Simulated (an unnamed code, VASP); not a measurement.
## Cross-check of PtS2 between VASP and the unnamed code

One calculation is typed for both programs; each brings its own data sets. How far apart do they land? The cell is taken from a series of runs on this material, whose earlier steps may have relaxed, scaled, displaced or heated it; both programs get it as it stands.

Method: plane waves, with VASP 6.6.1 beside it; G0W0 gap at LDA, in the unnamed code.

**1. Set-up**

Symmetry: P-3m1, No. 164, trigonal system. Conventional cell: a = 3.549 Å, b = 3.549 Å, c = 5.597 Å, α = 90.00°, β = 90.00°, γ = 120.00°. Nearest to Pt lie 6 S at 2.39 Å. Nearest to S lie 3 Pt at 2.39 Å. Farther neighbours and most contacts between anions are not listed.

**2. VASP: G0W0 gap, LDA**

Quasiparticle shifts depend on high empty states and on the cores, so they are the hardest test of two PAW sets.

Lines of VASP's logs that name or quote its potential files are left out.

The run reads the wave functions of an earlier VASP run, which isn't shown here.

Contents of INCAR:

```
SYSTEM = PtS2
PREC = Accurate
ENCUT = 340
ISMEAR = 0
SIGMA = 0.01
LREAL = .FALSE.
GGA = CA
NBANDS = 89
LASPH = .TRUE.
ALGO = EVGW0
NELMGW = 1
ENCUTGW = 141.5
NOMEGA = 64
PRECFOCK = Fast
NBANDSGW = 23
LWAVE = .FALSE.
LCHARG = .FALSE.
```

Contents of POSCAR:

```
PtS2
1.0
    3.5487421893      0.0000000000      0.0000000000
   -1.7743710947      3.0733008875      0.0000000000
    0.0000000000      0.0000000000      5.5970665400
Pt S
1 2
Direct
    0.0000000000      0.0000000000      0.0000000000
    0.6666666667      0.3333333333      0.7796640600
    0.3333333333      0.6666666667      0.2203359400
```

Contents of KPOINTS:

```
Automatic mesh
0
Gamma
3 3 2
0 0 0
```

The projector-augmented-wave data sets are Pt_sv_GW and S_GW (LDA family, release 64).

Started as:

```console
$ export OMP_NUM_THREADS=5
$ mpirun -np 1 vasp_std
```

Some long numbers in the logs are rounded to 6 decimals here.

The program printed:

```text
[banner, memory and clock lines left out]
running    1 mpi-ranks, on    1 nodes
 distrk:  each k-point on    1 cores,    1 groups
 distr:  one band on    1 cores,    1 groups
 Offloading initialized ...    1 GPUs detected
 POSCAR found type information on POSCAR PtS
 POSCAR found :  2 types and       3 ions
|                                                                             |
|           W    W    AA    RRRRR   N    N  II  N    N   GGGG   !!!           |
|           W    W   A  A   R    R  NN   N  II  NN   N  G    G  !!!           |
|           W    W  A    A  R    R  N N  N  II  N N  N  G       !!!           |
|           W WW W  AAAAAA  RRRRR   N  N N  II  N  N N  G  GGG   !            |
|           WW  WW  A    A  R   R   N   NN  II  N   NN  G    G                |
|           W    W  A    A  R    R  N    N  II  N    N   GGGG   !!!           |
|                                                                             |
|     The default for ENCUTGWSOFT is different in this version of VASP.       |
|     please manually set ENCUTGWSOFT =141.5 in the INCAR file.               |
|                                                                             |

 LDA part: xc-table for (Slater(with rela. corr.)+CA(PZ))
 , standard interpolation
 found WAVECAR, reading the header
 POSCAR, INCAR and KPOINTS ok, starting setup
 FFT: planning ... GRIDC
 FFT: planning ... GRID_SOFT
 FFT: planning ... GRID
 reading WAVECAR
 the WAVECAR file was read successfully
 initial charge from wavefunction

 The Fermi energy was updated, please check that it is located mid-gap
 values below the HOMO (VB) or above the LUMO (CB) will cause erroneous energies
 E-fermi :   5.2823

 calculate exact exchange contribution
 the WAVEDER file was read successfully
|                                                                             |
|           W    W    AA    RRRRR   N    N  II  N    N   GGGG   !!!           |
|           W    W   A  A   R    R  NN   N  II  NN   N  G    G  !!!           |
|           W    W  A    A  R    R  N N  N  II  N N  N  G       !!!           |
|           W WW W  AAAAAA  RRRRR   N  N N  II  N  N N  G  GGG   !            |
|           WW  WW  A    A  R   R   N   NN  II  N   NN  G    G                |
|           W    W  A    A  R    R  N    N  II  N    N   GGGG   !!!           |
|                                                                             |
|     Automatic setting of frequency mesh for GW failed. Frequency mesh       |
|     properly not suitable for determining QP energies. Consider             |
|     increasing number of kpoints.                                           |
|                                                                             |

energies w=
    0.000    0.000    1.056    0.000    2.110    0.000    3.159    0.000
    4.202    0.000    5.236    0.000    6.261    0.000    7.274    0.000
    8.275    0.000    9.264    0.000   10.239    0.000   11.201    0.000
[... 10 lines left out ...]
   66.870    0.000   71.053    0.000   75.852    0.000   81.419    0.000
   87.958    0.000   95.752    0.000  105.200    0.000  116.891    0.000
  131.724    0.000  151.144    0.000  177.640    0.000  215.878    0.000
 responsefunction array rank=     245
 LDA part: xc-table for (Slater(with rela. corr.)+CA(PZ))
 , standard interpolation

 allocating  64 responsefunctions rank=   245
 shmem allocating  64 responsefunctions rank=   245
 response function shared by NCSHMEM nodes    1
 Doing            64  frequencies on each core in blocks of            64
NQ=   1    0.0000    0.0000    0.0000,
|.........|.........|.........|.........|.........|.........|.........|.........
 performed         64000 updates of chi_q(r,r)
[... 18 lines left out ...]
|.........|.........|.........|.........|.........|.........|.........|.........
 performed        514000 updates of chi_q(r,r)
 total number of BLAS operations        226.19 Gflops
 resolving degeneracies of screened two electron integrals

 calculate QP shifts <psi_nk| G(iteration)W_0 |psi_nk>: iteration 1
 entering main loop
```

Hardware: 1 × NVIDIA H100 80GB HBM3 (shared with other runs) with 1 MPI rank × 5 threads of AMD EPYC 7R13 (Zen 3), shared host.

Parts of OUTCAR (step 2):

```text
ion  position               nearest neighbor table
   1  0.000  0.000  0.000-   2 2.39   3 2.39   2 2.39   3 2.39   2 2.39   3 2.39
   2  0.667  0.333  0.780-   1 2.39   1 2.39   1 2.39
   3  0.333  0.667  0.220-   1 2.39   1 2.39   1 2.39

  LATTYP: Found a hexagonal cell.
 ALAT       =     3.5487421893
 C/A-ratio  =     1.5771972833

 Subroutine GETGRP returns: Found 12 space group operations
 (whereof 12 operations were pure point group operations)

The static configuration has the point symmetry D_3d.

 Found      6 irreducible k-points:

   k-points           NKPTS =      6   k-points in BZ     NKDIM =     18   number of bands    NBANDS=     89

   dimension x,y,z NGX =    24 NGY =   24 NGZ =   36
   dimension x,y,z NGXF=    48 NGYF=   48 NGZF=   72

   ENCUT  =  340.0 eV  24.99 Ry    5.00 a.u.   5.34  5.34  8.42*2*pi/ulx,y,z

   NELECT =      30.0000    total number of electrons

  energy-cutoff  :      340.00
  volume of cell :       61.04
      direct lattice vectors                 reciprocal lattice vectors
     3.548742189  0.000000000  0.000000000     0.281789983  0.162691522 -0.000000000
    -1.774371095  3.073300887  0.000000000     0.000000000  0.325383045  0.000000000
     0.000000000  0.000000000  5.597066540     0.000000000 -0.000000000  0.178665019

 k-points in reciprocal lattice and weights: Automatic mesh
   0.00000000  0.00000000  0.00000000       0.056
   0.33333333  0.00000000  0.00000000       0.333
   0.33333333  0.33333333  0.00000000       0.111
   0.00000000  0.00000000  0.50000000       0.056
   0.33333333  0.00000000  0.50000000       0.333
   0.33333333  0.33333333  0.50000000       0.111

 E-fermi :   5.2823

 QP shifts <psi_nk| G(iteration)W_0 |psi_nk>: iteration 1
 for sc-GW calculations column KS-energies equals QP-energies in previous step
 and V_xc(KS)=  KS-energies - (<T + V_ion + V_H > + <T+V_H+V_ion>^1  + <V_x>^1)
 k-point   1 :       0.0000    0.0000    0.0000
  band No.  KS-energies  QP-energies   sigma(KS)   V_xc(KS)     V^pw_x(r,r')   Z            occupation Imag(sigma)
    ...
     12       3.2050       3.0446     -17.7451     -17.5335     -21.5469       0.7580       2.0000       0.4953
     13       4.1072       3.9422     -14.3090     -14.0943     -16.1092       0.7683       2.0000       0.2805
     14       4.1072       3.9422     -14.3090     -14.0943     -16.1092       0.7683       2.0000       0.2805
     15       4.5483       4.4404     -13.7476     -13.6060     -15.1466       0.7619       2.0000       0.2444
     16       7.4087       8.4753     -15.1419     -16.5247     -12.4683       0.7714       0.0000      -0.3047
     17       7.4087       8.4753     -15.1419     -16.5247     -12.4683       0.7714       0.0000      -0.3047
     18      10.0033      10.9610     -10.3914     -11.5820      -6.1093       0.8044       0.0000      -0.3963
     19      10.0478      10.8831      -9.9797     -11.0142      -6.1945       0.8075       0.0000      -0.3365
    ...

 k-point   2 :       0.3333    0.0000    0.0000
  band No.  KS-energies  QP-energies   sigma(KS)   V_xc(KS)     V^pw_x(r,r')   Z            occupation Imag(sigma)
    ...
     12       2.0816       1.8883     -16.9097     -16.6554     -20.6078       0.7600       2.0000       0.5307
     13       3.1252       2.9842     -17.0318     -16.8462     -20.2477       0.7596       2.0000       0.4284
     14       3.4073       3.2456     -16.4440     -16.2331     -19.3940       0.7674       2.0000       0.3841
     15       3.7054       3.5666     -16.0397     -15.8579     -18.7657       0.7637       2.0000       0.3696
     16       6.5688       7.5874     -15.1572     -16.4750     -12.3793       0.7729       0.0000      -0.2945
     17       7.2772       8.3689     -15.1524     -16.5711     -12.2520       0.7695       0.0000      -0.3314
     18      10.2079      11.3155     -11.2603     -12.6392      -7.1735       0.8032       0.0000      -0.4209
     19      11.9842      13.0153     -10.3774     -11.6589      -6.0243       0.8047       0.0000      -0.4705
    ...

 k-point   3 :       0.3333    0.3333    0.0000
  band No.  KS-energies  QP-energies   sigma(KS)   V_xc(KS)     V^pw_x(r,r')   Z            occupation Imag(sigma)
    ...
     12       1.7909       1.6602     -19.7567     -19.5823     -24.7473       0.7498       2.0000       0.6371
     13       2.2295       1.9149     -13.6510     -13.2434     -16.0958       0.7717       2.0000       0.3897
     14       3.7143       3.5709     -17.6029     -17.4146     -21.0457       0.7611       2.0000       0.4184
     15       3.7143       3.5709     -17.6029     -17.4146     -21.0457       0.7611       2.0000       0.4184
     16       6.0163       7.0261     -14.9045     -16.2107     -12.1770       0.7731       0.0000      -0.2726
     17       6.0163       7.0261     -14.9045     -16.2107     -12.1770       0.7731       0.0000      -0.2726
     18      10.4070      11.4566     -10.6215     -11.9286      -6.5018       0.8030       0.0000      -0.4299
     19      13.2487      14.3507     -10.5475     -11.9302      -5.9516       0.7970       0.0000      -0.5315
    ...

 k-point   4 :       0.0000    0.0000    0.5000
  band No.  KS-energies  QP-energies   sigma(KS)   V_xc(KS)     V^pw_x(r,r')   Z            occupation Imag(sigma)
    ...
     12       2.7228       2.4166     -12.5098     -12.1153     -14.4751       0.7761       2.0000       0.3949
     13       3.8790       3.7695     -17.3023     -17.1576     -20.4996       0.7564       2.0000       0.4151
     14       4.0181       3.8453     -14.2350     -14.0104     -16.0366       0.7692       2.0000       0.2843
     15       4.0181       3.8453     -14.2350     -14.0104     -16.0366       0.7692       2.0000       0.2843
     16       7.6285       8.7315     -15.4245     -16.8528     -12.6681       0.7722       0.0000      -0.3268
     17       7.6285       8.7315     -15.4245     -16.8528     -12.6681       0.7722       0.0000      -0.3268
     18      10.3477      11.2414     -10.0374     -11.1413      -6.1070       0.8096       0.0000      -0.3536
     19      11.6935      12.9542     -12.0072     -13.5849      -7.4224       0.7991       0.0000      -0.5148
    ...

[... 2 further parts left out ...]
```

**3. The unnamed code: G0W0 gap, LDA**

The unnamed code runs on its default PAW (the set named soft_2) files.

The same cell, functional (in two slightly different forms) and mesh now go to the unnamed code, which takes its cutoff from its data sets.

Contents of input.yaml:

```yaml
crystal:
  lattice:
    - [3.5487421893, 0.0, 0.0]
    - [-1.7743710947, 3.0733008875, 0.0]
    - [0.0, 0.0, 5.59706654]
  atoms:
    - { symbol: Pt, position: [0.0, 0.0, 0.0] }
    - { symbol: S, position: [0.6666666667, 0.3333333333, 0.77966406] }
    - { symbol: S, position: [0.3333333333, 0.6666666667, 0.22033594] }
kpoints:
  mp_grid: { grid: [3, 3, 2] }
hamiltonian:
  xc: lda
scf:
  occupations: { method: fixed }
gw:
  n_empty_bands: 74
  ecut_chi: 141.5
  qp_bands: [v2, c2]
  qp_kpoints: [[0.0, 0.0, 0.0], [0.3333333333333, 0.3333333333333, 0.0]]
  screening: { model: contour_deformation }
```

Started as:

```console
$ dft run input.yaml --threads 4 --pin off --max-ram 5529MiB --backend cpu --events-out ev --progress --plain --runs-dir out
```

The program printed:

```text
Engine: dft, aarch64-unknown-linux-gnu
Pseudopotentials: kind: paw
Pseudopotential: Pt, paw, valence charge 18, recommended cutoff 420 eV (normal), Pt.paw
Pseudopotential: S, paw, valence charge 6, recommended cutoff 420 eV (normal), S.paw
Functional definition: SPW92
[... 15 lines left out ...]
Initial density: superposition of atomic densities (neutral atoms: chi_scale 0, normalization atom), corrected by the library's trained network
Initial wavefunctions: pseudopotential atomic-orbital guess
Functional: x = slater, c = lda
SCF iter   1: F=—  HF=-13985.358952 eV  |F-HF|=—  |Δ(HF+E_count)|=         —  Δρ=7.39e-3  dr2=4.54e-2  ethr=1.77e-3  ⟨swp⟩=4.5  Hψ=499  notcnv=0  defer=12
preconditioner: auto → Resta (q_TF=auto, 2.424 Å⁻¹)  ε∞=6.6  [insulator: Δε(μ)=1.420 eV  Ē_g=9.397 eV  n_scr=22 (ndim 8)  ℏωp=22.3 eV  f_vac=0.066  ε∞_Penn≈6.6]
SCF iter   2: F=—  HF=-13985.351611 eV  |F-HF|=—  |Δ(HF+E_count)|=   7.34e-3  Δρ=3.37e-3  dr2=4.64e-3  ethr=1.51e-4  ⟨swp⟩=2.0  Hψ=174  notcnv=0  defer=12
SCF iter   3: F=—  HF=-13985.350605 eV  |F-HF|=—  |Δ(HF+E_count)|=   1.01e-3  Δρ=1.68e-3  dr2=1.45e-3  ethr=1.55e-5  ⟨swp⟩=3.0  Hψ=186  notcnv=0  defer=12
SCF iter   4: F=—  HF=-13985.350283 eV  |F-HF|=—  |Δ(HF+E_count)|=   3.23e-4  Δρ=2.36e-4  dr2=3.19e-5  ethr=4.85e-6  ⟨swp⟩=2.3  Hψ=172  notcnv=0  defer=12
SCF iter   5: F=—  HF=-13985.350287 eV  |F-HF|=—  |Δ(HF+E_count)|=   4.33e-6  Δρ=4.14e-5  dr2=1.02e-6  ethr=1.06e-7  ⟨swp⟩=2.2  Hψ=166  notcnv=0
SCF iter   6: F=-13985.350287 eV  HF=-13985.350287 eV  |F-HF|=3.47e-8  |Δ(HF+E_count)|=   4.59e-7  Δρ=1.08e-5  dr2=6.56e-8  ethr=3.33e-10  ⟨swp⟩=5.5  Hψ=457  notcnv=0
SCF 1 converged in 6 iterations: F = -13985.350287 eV  dr2 = 6.56e-8
  greatest PAW one-centre occupation: 1.000 electrons in one spin orbital (limit 2), on the Pt atom at site 0 (counted from 0), in its partial waves of l = 0
NSCF: frozen V_eff on 6 k-points
G₀W₀ screening: q 1/6
[... further progress lines ...]
NSCF: frozen V_eff on 1 k-points
NSCF: frozen V_eff on 1 k-points
SCF converged after 6 iterations
Free energy (F): -13985.350287 eV
Harris-Foulkes:  -13985.350287 eV  (|F-HF|=3.47e-8)
Internal energy: -13985.350287 eV  (E = F + TS)
E sigma→0 (E₀):  -13985.350287 eV
Fermi energy:    8.412707 eV
--- Per-component energies (eV) ---
  E_band       = -372.853688
  E_kinetic    = 850.089148
  E_local      = -3514.548704  (includes V_loc(G=0)·N_el)
  E_nonlocal   = 264.406057
  E_hartree    = 1404.874407
  E_xc         = -452.191115
  E_vxc        = -477.318177  (∫ρ·V_xc dr)
  E_paw        = -10314.532664  (= ΣΔE_a)
  E_vpaw       = -305.227586  (= ΣTr[D̂ρ^β])
  E_aug_tail   = 0.000166  (compensation charges beyond the density's cutoff)
  E_ewald      = -2224.217848
  E_core_change = 0.770265  (= ΣΔE_core)
  E_smearing   = -0.000000  (= −TS)
  E_closure    = 0.000000  (closes the sum)
  Σ components = -13985.350287   (vs F -13985.350287, Δ=0.00e0)
--- Band table (eV; the first three rows and the last of 6) ---
  k-point 0: bands = [... 11 lower, 7.0720, 7.9659, 7.9659, 8.4127, 11.2915, 11.2915, 13.8161, 13.8960]
  k-point 1: bands = [... 11 lower, 6.5870, 7.7339, 7.8771, 7.8771, 11.5120, 11.5120, 14.1949, 15.5131]
  k-point 2: bands = [... 11 lower, 5.9401, 6.9997, 7.2774, 7.5768, 10.4505, 11.1589, 14.0332, 15.8234]
  k-point 5: bands = [... 11 lower, 5.6229, 5.7077, 7.2971, 7.2971, 10.7159, 10.7159, 15.6061, 16.3969]
--- G₀W₀: contour deformation, 7 samples at zero and on the imaginary axis and 1 off it, 18 q-points, 74 empty bands' worth ---
  eigenvalues of the whole cell's RPA ε∞ on this k-mesh (on a slab, of 1 + 4πα/V) = 5.0634, 11.0002, 11.0002; static W/v taken at q = 0 is 0.106753
  bands read: the sum over 89 bands ends inside a degenerate multiplet in 2 slots, whose members it reads at an even weight; the widest, k=4: bands 89 to 90 (counted from 1) at 1/2 each
    ik  band        ε_KS         Σx   Σc(E_QP)       V_xc       Z   E_QP_lin       E_QP  E_QP is
     0    14      7.9659   -18.6248     1.9622   -16.6182  0.7367     7.9214     7.9214  root
     0    15      8.4127   -17.5077     1.5319   -15.9683  0.7315     8.4052     8.4052  root
     0    16     11.2915   -16.6683    -3.2502   -20.8046  0.7278    12.2012    12.1777  root
     0    17     11.2915   -16.6683    -3.2502   -20.8046  0.7278    12.2012    12.1777  root
     4    14      7.5919   -25.2979     3.6325   -21.7298  0.7241     7.6561     7.6563  root
     4    15      7.5919   -25.2979     3.6325   -21.7298  0.7241     7.6561     7.6563  root
     4    16      9.9014   -16.2816    -3.2468   -20.4137  0.7447    10.8034    10.7868  root
     4    17      9.9014   -16.2816    -3.2468   -20.4137  0.7447    10.8034    10.7868  root
```

It took 3.8 s on 4 threads of Arm Neoverse N1, shared host; peak memory 0.34 GiB.

The column dr2 measures how far the density is from self-consistency, as an energy; F and HF (Harris–Foulkes) agree once it is small.

**4. Comparison**

Known differences besides the potentials themselves: the two LDA forms differ slightly; fixed occupations in the unnamed code, narrow Gaussian smearing in VASP; the cutoff is 420 eV in the unnamed code and 340 eV in VASP; VASP's log shows a relativistic correction to its local exchange, the unnamed code's none; the unnamed code integrates over frequency by contour deformation, VASP on a grid of NOMEGA points; the unnamed code's G0W0 levels solve the quasiparticle equation, VASP's are linearised. Total energies have different zeros and are not compared.

Both answers:

```tsv
quantity	unnamed code	VASP	difference
G0W0 gap on the mesh (eV)	2.38	2.59	-0.20
Kohn-Sham gap under it (eV)	1.49	1.47	+0.02
```

VASP's log warns that its frequency grid doesn't suit quasiparticle energies on this mesh.

**5. Summary of results**

```json
{"difference in G0W0 gap on the mesh (G0W0 gap, LDA)": "-0.20 eV"}
```

**Reading.** The difference in G0W0 gap on the mesh is -0.20 eV (G0W0 gap, LDA). Part of the difference in the G0W0 gap can come from VASP's linearised levels. Such differences can come from data sets, numerical settings and the points named under the comparisons, not from the functional's error against experiment.

**Going back to the frequency grid**

The log of VASP's run of step 2 holds a warning that should have been acted on:

```text
|     Automatic setting of frequency mesh for GW failed. Frequency mesh       |
|     properly not suitable for determining QP energies. Consider             |
|     increasing number of kpoints.                                           |
```

NOMEGA = 64 has to cover frequencies up to 216 eV, and near 10 eV its points are 0.98 eV apart. Its first step, 1.06 eV, is too large beside a starting gap of 1.47 eV. The warning suggests more k points, but the grid itself can be refined on the same mesh. A coarse grid also brings a wide broadening, because the default CSHIFT goes as OMEGAMAX/NOMEGA, and that shifts the quasiparticle levels.

The rerun takes more frequencies, sets the end of the grid's dense part (OMEGAMAX), and fixes CSHIFT so that grid and broadening can be tested one at a time. After a fresh ground state and empty bands, the GW step runs with these changes:

```diff
-NOMEGA = 64
+NOMEGA = 384
+KPAR = 4
+MAXMEM = 1400
+OMEGAMAX = 30
+CSHIFT = 0.2
```

MAXMEM only caps each rank's memory and KPAR shares the k points among the ranks. Started by `mpirun -np 4 vasp_std`, it gives these band edges in OUTCAR:

```text
 k-point   1 :       0.0000    0.0000    0.0000
  band No.  KS-energies  QP-energies   sigma(KS)   V_xc(KS)     V^pw_x(r,r')   Z            occupation Imag(sigma)
    ...
     15       4.5483       4.5341     -13.6253     -13.6060     -15.1466       0.7342       2.0000       0.0303
    ...
 k-point   3 :       0.3333    0.3333    0.0000
  band No.  KS-energies  QP-energies   sigma(KS)   V_xc(KS)     V^pw_x(r,r')   Z            occupation Imag(sigma)
    ...
     16       6.0163       6.8722     -15.0644     -16.2106     -12.1770       0.7467       0.0000      -0.0365
```

All runs of the test:

| run | NOMEGA | OMEGAMAX (eV) | CSHIFT (eV) | spacing near 10 eV (eV) | grid warning | gap (eV) |
| --- | --- | --- | --- | --- | --- | --- |
| first run | 64 | default | default | 0.98 | yes | 2.586 |
| the same again | 64 | default | default | 0.98 | yes | 2.586 |
| test | 192 | 30 | 0.4 | 0.30 | no | 2.351 |
| test | 192 | 30 | 0.2 | 0.30 | no | 2.344 |
| rerun | 384 | 30 | 0.2 | 0.15 | no | 2.338 |

Doubling the grid from 192 to 384 points moves the gap by 6 meV, and the warning is gone. Halving the broadening from 0.4 to 0.2 eV moves it by 7 meV. The rerun is thus converged in the frequency integration to about 0.02 eV. The first run was on 1 × NVIDIA H100 80GB HBM3 (shared with other runs) with 1 MPI rank × 5 threads of AMD EPYC 7R13 (Zen 3), shared host. The new runs used another build of VASP 6.6.1, on 4 MPI ranks of AMD EPYC (Zen 4) in a virtual machine, shared host.

The quasiparticle gap on this mesh is 2.34 eV, not 2.59 eV: the first grid put it 0.25 eV (11 %) too high. The GW correction to the starting gap is +0.87 eV in place of +1.12 eV. The smallest direct gap goes from 3.46 to 3.13 eV. Anything else that rests on VASP's first quasiparticle levels still carries the first grid's error. Convergence in the bands, the response cutoff and the k mesh is a separate matter, which this test doesn't settle.

Beside the unnamed code, whose run is unchanged:

| quantity (eV) | unnamed code | VASP, first | VASP, rerun | difference, first | difference, rerun |
| --- | --- | --- | --- | --- | --- |
| G0W0 gap | 2.38 | 2.59 | 2.34 | -0.20 | +0.04 |

The two programs' G0W0 gaps were 0.20 eV apart, and now are 0.04 eV apart. Most of the first difference came from VASP's frequency grid.

[Lines on the potential files, build, host, timing and source positions are cut from VASP's logs without a mark.]

[Logs are printed without paths, hosts, clocks, repeated set-up lines and the standing remarks that a program may print on its own settings, such as how far it seeks lower states.]

[Hosts, paths, dates, database ids (printed as entryN), source tags and the programs' standing remarks are cut or masked in the printed files.]
